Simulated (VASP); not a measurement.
# CdTe (F-43m) in VASP: settings compared

CdTe is run at these levels: PBE, r2SCAN; tasks: dielectric tensor.

All numbers are computed with VASP 6.6.1; they aren't measurements. Logs are shortened: lines on timing, memory, paths and dates and some standing lists are left out, and cuts for length are marked.

### Step 1. The cell of the first run

Symmetry: F-43m, No. 216, cubic system. Conventional cell: a = 6.560 Å, b = 6.560 Å, c = 6.560 Å, α = 90.00°, β = 90.00°, γ = 90.00°. Within 3.7 Å of Cd (site symmetry -43m) lie 4 Te at 2.84 Å. Within 3.7 Å of Te (site symmetry -43m) lie 4 Cd at 2.84 Å.

### Step 2. Dielectric tensor, PBE

Contents of INCAR:

```
SYSTEM = CdTe
PREC = Accurate
ENCUT = 520
EDIFF = 1E-8
ISMEAR = 0
SIGMA = 0.01
LREAL = .FALSE.
LASPH = .TRUE.
NELM = 100
ALGO = Normal
ISIF = 2
LWAVE = .FALSE.
LCHARG = .FALSE.
GGA = PE
LEPSILON = .TRUE.
```

Contents of KPOINTS:

```
Automatic mesh
0
G
  6 6 6
  0 0 0
```

Contents of POSCAR:

```
CdTe
1.0
    0.0000000000      3.2799012461      3.2799012461
    3.2799012461      0.0000000000      3.2799012461
    3.2799012461      3.2799012461      0.0000000000
Cd Te
1 1
Direct
    0.0000000000      0.0000000000      0.0000000000
    0.2500000000      0.2500000000      0.2500000000
```

Potentials or basis: VASP PAW PBE potentials, release 64 (Cd, Te).

Run with:

```sh
cat potpaw_PBE.64/Cd/POTCAR potpaw_PBE.64/Te/POTCAR > POTCAR
mpirun -np 1 vasp_std > vasp.out
```

OUTCAR:

```text
SYSTEM = CdTe
   PREC = Accurate
   ENCUT = 520
   EDIFF = 1E-8
   ISMEAR = 0
   LREAL = .FALSE.
   LASPH = .TRUE.
   NELM = 100
   ISIF = 2
   GGA = PE
   LEPSILON = .TRUE.

 ion  position               nearest neighbor table
   1  0.000  0.000  0.000-   2 2.84   2 2.84   2 2.84   2 2.84
   2  0.250  0.250  0.250-   1 2.84   1 2.84   1 2.84   1 2.84

  LATTYP: Found a face centered cubic cell.
 ALAT       =     6.5598024922

  Lattice vectors:

 A1 = (   0.0000000000,   3.2799012461,   3.2799012461)
 A2 = (   3.2799012461,   0.0000000000,   3.2799012461)
 A3 = (   3.2799012461,   3.2799012461,   0.0000000000)

Analysis of symmetry for initial positions (statically):
=====================================================================
 Subroutine PRICEL returns:
 Original cell was already a primitive cell.

 Routine SETGRP: Setting up the symmetry group for a
 face centered cubic supercell.

 Subroutine GETGRP returns: Found 24 space group operations
 (whereof 24 operations were pure point group operations)
 out of a pool of 48 trial point group operations.

The static configuration has the point symmetry T_d .

Analysis of symmetry for dynamics (positions and initial velocities):
=====================================================================
 Subroutine PRICEL returns:
 Original cell was already a primitive cell.

 Routine SETGRP: Setting up the symmetry group for a
 face centered cubic supercell.

 Subroutine GETGRP returns: Found 24 space group operations
 (whereof 24 operations were pure point group operations)
 out of a pool of 48 trial point group operations.

The dynamic configuration has the point symmetry T_d .

 Subroutine INISYM returns: Found 24 space group operations
 (whereof 24 operations are pure point group operations),
 and found     1 'primitive' translations

----------------------------------------------------------------------------------------

                                     Primitive cell

  volume of cell :      70.5687

  direct lattice vectors                    reciprocal lattice vectors
     0.000000000  3.279901246  3.279901246    -0.152443614  0.152443614  0.152443614
     3.279901246  0.000000000  3.279901246     0.152443614 -0.152443614  0.152443614
     3.279901246  3.279901246  0.000000000     0.152443614  0.152443614 -0.152443614

  length of vectors
     4.638480825  4.638480825  4.638480825     0.264040085  0.264040085  0.264040085

  position of ions in fractional coordinates (direct lattice)
     0.000000000  0.000000000  0.000000000
     0.250000000  0.250000000  0.250000000

  ion indices of the primitive-cell ions
   primitive index   ion index
                 1           1
                 2           2

----------------------------------------------------------------------------------------

 KPOINTS: Automatic mesh

Automatic generation of k-mesh.
 Grid dimensions read from file:
 generate k-points for:    6    6    6

 Generating k-lattice:

  Cartesian coordinates                     Fractional coordinates (reciprocal lattice)
    -0.025407269  0.025407269  0.025407269     0.166666667  0.000000000  0.000000000
     0.025407269 -0.025407269  0.025407269     0.000000000  0.166666667  0.000000000
     0.025407269  0.025407269 -0.025407269     0.000000000  0.000000000  0.166666667

  Length of vectors
     0.044006681  0.044006681  0.044006681

  Shift w.r.t. Gamma in fractional coordinates (k-lattice)
[... 69 lines left out ...]
   LHFCALC =     F    Hartree Fock is set to
   AEXX    =    0.0000 exact exchange contribution
   IVDW    =     0    specifies the selected vdW correction
   LEPSILON=     T    determine dielectric tensor
   LRPA    =     F    only Hartree local field effects (RPA)
 non-spin polarized calculation
 Gauss-broadening in eV      SIGMA  =   0.01
  energy-cutoff  :      520.00
  volume of cell :       70.57
 maximum number of plane-waves:      1917
 NGX is ok and might be reduce to    36
   NGX = 17   NGY = 17   NGZ = 17

--------------------------------------- Ionic step        1  -------------------------------------------

 number of electron      18.0000006 magnetization

 E-fermi :   2.1191     XC(G=0):  -8.4229

 val. band max:        2.0276317634   @ k =   0.0000   0.0000   0.0000
 cond. band min:       2.6875856184   @ k =   0.0000   0.0000   0.0000
 fundamental gap:      0.6599538551
 Fermi energy:         2.1190732529

 k-point     1 :       0.0000    0.0000    0.0000
  band No.  band energies     occupation
      1      -8.9440      2.00000
      2      -6.1446      2.00000
      3      -6.1446      2.00000
      4      -6.1446      2.00000
      5      -5.9103      2.00000
      6      -5.9103      2.00000
      7       2.0276      2.00000
      8       2.0276      2.00000
      9       2.0276      2.00000
     10       2.6876      0.00000
     11       6.6504      0.00000
     12       6.6504      0.00000
     13       6.6504      0.00000
[... 226 lines left out ...]
  band No.  band energies     occupation
      1      -8.4718      2.00000
      2      -6.0266      2.00000
      3      -6.0249      2.00000
      4      -5.9521      2.00000
      5      -5.8983      2.00000
      6      -5.4046      2.00000
      7      -2.0212      2.00000
      8      -0.0507      2.00000
      9       0.0495      2.00000
     10       5.6708      0.00000
     11       5.8503      0.00000
     12       8.6421      0.00000
     13       8.9488      0.00000

  FORCE on cell =-STRESS in cart. coord.  units (eV):
  Direction    XX          YY          ZZ          XY          YZ          ZX
  --------------------------------------------------------------------------------------
  -------------------------------------------------------------------------------------
  Total        0.4964432      0.4964432      0.4964432     -0.0000000      0.0000000      0.0000000
  in kB       11.2711391     11.2711391     11.2711391     -0.0000000      0.0000000      0.0000000
  external PRESSURE =      11.2711391 kB  Pullay stress =       0.0000000 kB

 VOLUME and BASIS-vectors are now :
 -----------------------------------------------------------------------------
  energy-cutoff  :      520.00
  volume of cell :       70.57
      direct lattice vectors                 reciprocal lattice vectors
     0.000000000  3.279901246  3.279901246    -0.152443614  0.152443614  0.152443614
     3.279901246  0.000000000  3.279901246     0.152443614 -0.152443614  0.152443614
     3.279901246  3.279901246  0.000000000     0.152443614  0.152443614 -0.152443614

 POSITION                                       TOTAL-FORCE (eV/Angst)
 -----------------------------------------------------------------------------------
      0.00000      0.00000      0.00000        -0.000000      0.000000     -0.000000
      1.63995      1.63995      1.63995         0.000000     -0.000000      0.000000
 -----------------------------------------------------------------------------------
    total drift:                               -0.000000     -0.000000     -0.000000

  FREE ENERGIE OF THE ION-ELECTRON SYSTEM (eV)
  ---------------------------------------------------
  free  energy   TOTEN  =        -4.7997918546 eV

  energy  without entropy=       -4.7997918546  energy(sigma->0) =       -4.79979185

 HEAD OF MICROSCOPIC STATIC DIELECTRIC TENSOR (INDEPENDENT PARTICLE, excluding Hartree and local field effects)
 ------------------------------------------------------
          16.177414    -0.000000    -0.000000
           0.000000    16.177414     0.000000
          -0.000000     0.000000    16.177414
 ------------------------------------------------------

 Free energy of the ion-electron system (eV)
  ---------------------------------------------------
  ---------------------------------------------------
  free energy    TOTEN  =        -3.08931175 eV

  energy without entropy =       -3.08931175

------------------------ aborting loop because EDIFF is reached ----------------------------------------

--------------------------------------- Ionic step        2  -------------------------------------------

------------------------ aborting loop because EDIFF is reached ----------------------------------------

--------------------------------------- Ionic step        3  -------------------------------------------

 Free energy of the ion-electron system (eV)
  ---------------------------------------------------
  ---------------------------------------------------
  free energy    TOTEN  =        -3.08931201 eV

  energy without entropy =       -3.08931201

------------------------ aborting loop because EDIFF is reached ----------------------------------------

 PIEZOELECTRIC TENSOR FIELD DIRECTION 3  (e Angst)
 -----------------------------------------------------------------------------
    -0.00156 -3.37817  0.00000           (  0.00001  0.08255  0.00000)
    -3.37817 -0.00156  0.00000           (  0.08255  0.00001  0.00000)
     0.00000  0.00000  0.00093           (  0.00000  0.00000 -0.00000)

 PIEZOELECTRIC TENSOR FIELD DIRECTION 3  (C/m^2)
 -----------------------------------------------------------------------------
    -0.00035 -0.76697  0.00000
    -0.76697 -0.00035  0.00000
     0.00000  0.00000  0.00021

 MACROSCOPIC STATIC DIELECTRIC TENSOR (including local field effects in DFT)
 ------------------------------------------------------
          15.895831     0.000000     0.000000
           0.000000    15.895831     0.000000
          -0.000000     0.000000    15.895831
 ------------------------------------------------------

 PIEZOELECTRIC TENSOR (including local field effects)  for field in x, y, z        (e  Angst)
          XX          YY          ZZ          XY          YZ          ZX
  --------------------------------------------------------------------------------
  x     0.00000    -0.00000    -0.00000     0.00000    -3.40598     0.00000
  y     0.00000     0.00000     0.00000     0.00000     0.00000    -3.40598
  z    -0.00000    -0.00000     0.00000    -3.40598     0.00000     0.00000

 PIEZOELECTRIC TENSOR (including local field effects)  for field in x, y, z        (C/m^2)
          XX          YY          ZZ          XY          YZ          ZX
  --------------------------------------------------------------------------------
  x     0.00000    -0.00000    -0.00000     0.00000    -0.77329     0.00000
  y     0.00000     0.00000     0.00000     0.00000     0.00000    -0.77329
  z    -0.00000    -0.00000     0.00000    -0.77329     0.00000     0.00000

 BORN EFFECTIVE CHARGES (including local field effects) (in |e|, cummulative output)
 ---------------------------------------------------------------------------------
 ion    1
    1     2.52951     0.00000    -0.00000
    2     0.00000     2.52951    -0.00000
    3     0.00000     0.00000     2.52951
 ion    2
    1    -2.52951     0.00000     0.00000
    2     0.00000    -2.52951     0.00000
    3    -0.00000     0.00000    -2.52951
```

Run time: 3 min. Hardware: 1 thread of AMD EPYC 9R45 (Zen 5), shared host; peak memory 0.27 GiB.

Results:

| Item | Value |
| --- | --- |
| Band gap on the k mesh | 0.66 eV, direct |
| Electronic dielectric tensor (diagonal) | 15.90 |
| Born charges (mean of the diagonal) | Cd +2.53; Te -2.53 e |

Levels at points of the mesh, in eV from the valence-band top:
| k point | band 6 | band 7 | band 8 | band 9 | band 10 | band 11 | band 12 | band 13 |
| --- | --- | --- | --- | --- | --- | --- | --- | --- |
| (0.00, 0.00, 0.00) | -7.94 | 0.00 | 0.00 | 0.00 | 0.66 | 4.62 | 4.62 | 4.62 |
| (0.50, 0.00, 0.00) | -7.61 | -4.22 | -0.72 | -0.72 | 1.78 | 5.20 | 5.20 | 7.05 |
| (0.50, 0.50, 0.00) | -7.49 | -4.14 | -1.74 | -1.74 | 2.67 | 2.68 | 8.65 | 8.95 |

Electronic dielectric tensor:
```
15.90  0.00  0.00
 0.00 15.90  0.00
 0.00  0.00 15.90
```

Born effective charge tensors (e):
atom 1, Cd
```
2.53 0.00 0.00
0.00 2.53 0.00
0.00 0.00 2.53
```
atom 2, Te
```
-2.53  0.00  0.00
 0.00 -2.53  0.00
 0.00  0.00 -2.53
```

Caveat: the gap is small at this level, so the dielectric constant is sensitive to it; spin-orbit coupling is left out, which moves the levels of the heavy elements. Expect the measured gap to be larger: semilocal functionals such as PBE lack the derivative discontinuity.

### Step 3. Dielectric tensor, r2SCAN

Contents of INCAR:

```
SYSTEM = CdTe
PREC = Accurate
ENCUT = 520
EDIFF = 1E-8
ISMEAR = 0
SIGMA = 0.01
LREAL = .FALSE.
LASPH = .TRUE.
NELM = 80
ALGO = Normal
ISIF = 2
LWAVE = .FALSE.
LCHARG = .FALSE.
METAGGA = R2SCAN
LMIXTAU = .TRUE.
LCALCEPS = .TRUE.
```

KPOINTS is that of step 2.

POSCAR is that of step 2.

Potentials or basis: VASP PAW PBE potentials, release 64 (Cd, Te).

Run with:

```sh
cat potpaw_PBE.64/Cd/POTCAR potpaw_PBE.64/Te/POTCAR > POTCAR
mpirun -np 1 vasp_std > vasp.out
```

OUTCAR:

```text
SYSTEM = CdTe
   PREC = Accurate
   ENCUT = 520
   EDIFF = 1E-8
   ISMEAR = 0
   LREAL = .FALSE.
   LASPH = .TRUE.
   NELM = 80
   ISIF = 2
   METAGGA = R2SCAN

 ion  position               nearest neighbor table
   1  0.000  0.000  0.000-   2 2.84   2 2.84   2 2.84   2 2.84
   2  0.250  0.250  0.250-   1 2.84   1 2.84   1 2.84   1 2.84

  LATTYP: Found a face centered cubic cell.
 ALAT       =     6.5598024922

  Lattice vectors:

 A1 = (   0.0000000000,   3.2799012461,   3.2799012461)
 A2 = (   3.2799012461,   0.0000000000,   3.2799012461)
[... 598 lines left out ...]
    3    -0.00000    -0.00000    -2.24262

  FORCE on cell =-STRESS in cart. coord.  units (eV):
  Direction    XX          YY          ZZ          XY          YZ          ZX
  --------------------------------------------------------------------------------------
  -------------------------------------------------------------------------------------
  Total        0.0314234      0.0314234      0.0314234     -0.0000000      0.0000000      0.0000000
  in kB        0.7134304      0.7134304      0.7134304     -0.0000000      0.0000000      0.0000000
  external PRESSURE =       0.7134304 kB  Pullay stress =       0.0000000 kB

 VOLUME and BASIS-vectors are now :
 -----------------------------------------------------------------------------
  energy-cutoff  :      520.00
  volume of cell :       70.57
      direct lattice vectors                 reciprocal lattice vectors
     0.000000000  3.279901246  3.279901246    -0.152443614  0.152443614  0.152443614
     3.279901246  0.000000000  3.279901246     0.152443614 -0.152443614  0.152443614
     3.279901246  3.279901246  0.000000000     0.152443614  0.152443614 -0.152443614

 POSITION                                       TOTAL-FORCE (eV/Angst)
 -----------------------------------------------------------------------------------
      0.00000      0.00000      0.00000        -0.000000     -0.000000     -0.000000
      1.63995      1.63995      1.63995         0.000000      0.000000      0.000000
 -----------------------------------------------------------------------------------
    total drift:                               -0.000001     -0.000001     -0.000001

  FREE ENERGIE OF THE ION-ELECTRON SYSTEM (eV)
  ---------------------------------------------------
  free  energy   TOTEN  =       -46.6417563834 eV

  energy  without entropy=      -46.6417563834  energy(sigma->0) =      -46.64175638
```

It took 75 min on 1 thread of AMD EPYC 7R13 (Zen 3), shared host; peak memory 0.42 GiB.

What came out:

```
Band gap on the k mesh                  : 1.15 eV, direct
Electronic dielectric tensor (diagonal) : 7.31
Born charges (mean of the diagonal)     : Cd +2.24; Te -2.24 e
```

Electronic dielectric tensor:
```
7.31 0.00 0.00
0.00 7.31 0.00
0.00 0.00 7.31
```

Born effective charge tensors (e):
atom 1, Cd
```
2.24 0.00 0.00
0.00 2.24 0.00
0.00 0.00 2.24
```
atom 2, Te
```
-2.24  0.00  0.00
 0.00 -2.24  0.00
 0.00  0.00 -2.24
```

Dipole moments of the cell (e·Å, modulo the quantum; the electronic one includes what the last applied field induces): ionic 9.840, 9.840, 9.840; electronic 0.024, 0.024, 0.049

Caveat: the PAW data sets were made with another functional, which shifts forces and pressure a little; spin-orbit coupling is left out, which moves the levels of the heavy elements. r2SCAN opens gaps a little over a GGA but as a rule still falls short of measured ones.

A closer look at the VASP input:

There is a warning in the output of one of the VASP runs behind these results (CdTe, r2SCAN, 6×6×6 mesh):

```
One or more components of EFIELD_PEAD are too large for comfort. In
all probability, you are too near to the onset of Zener tunneling.
Possible SOLUTIONS:
) Choose a smaller electric field.
) Use a less dense grid of k-points.
```

The finite field is too strong for this gap and k mesh. Near the onset of Zener tunnelling the polarised state is no longer stable, and the response needn't be linear. A weaker field also needs a tight EDIFF, as the signal shrinks with it.

So the calculation was run again with this line in the INCAR, and nothing else changed:

```
EFIELD_PEAD = 0.002 0.002 0.002
```

The warning no longer appears.

|  | first run | second run |
| --- | --- | --- |
| electronic dielectric constant, mean of the diagonal | 7.31 | 7.27 |
| largest Born charge in size, mean of the diagonal (e) | 2.24 | 2.25 |

Here the values hardly move, which could only be known by checking.

Both runs used VASP 6.6.1, the later one in a build with local bug fixes. The second took 15 min on one core of an Intel Xeon 6975P-C, on a shared host.
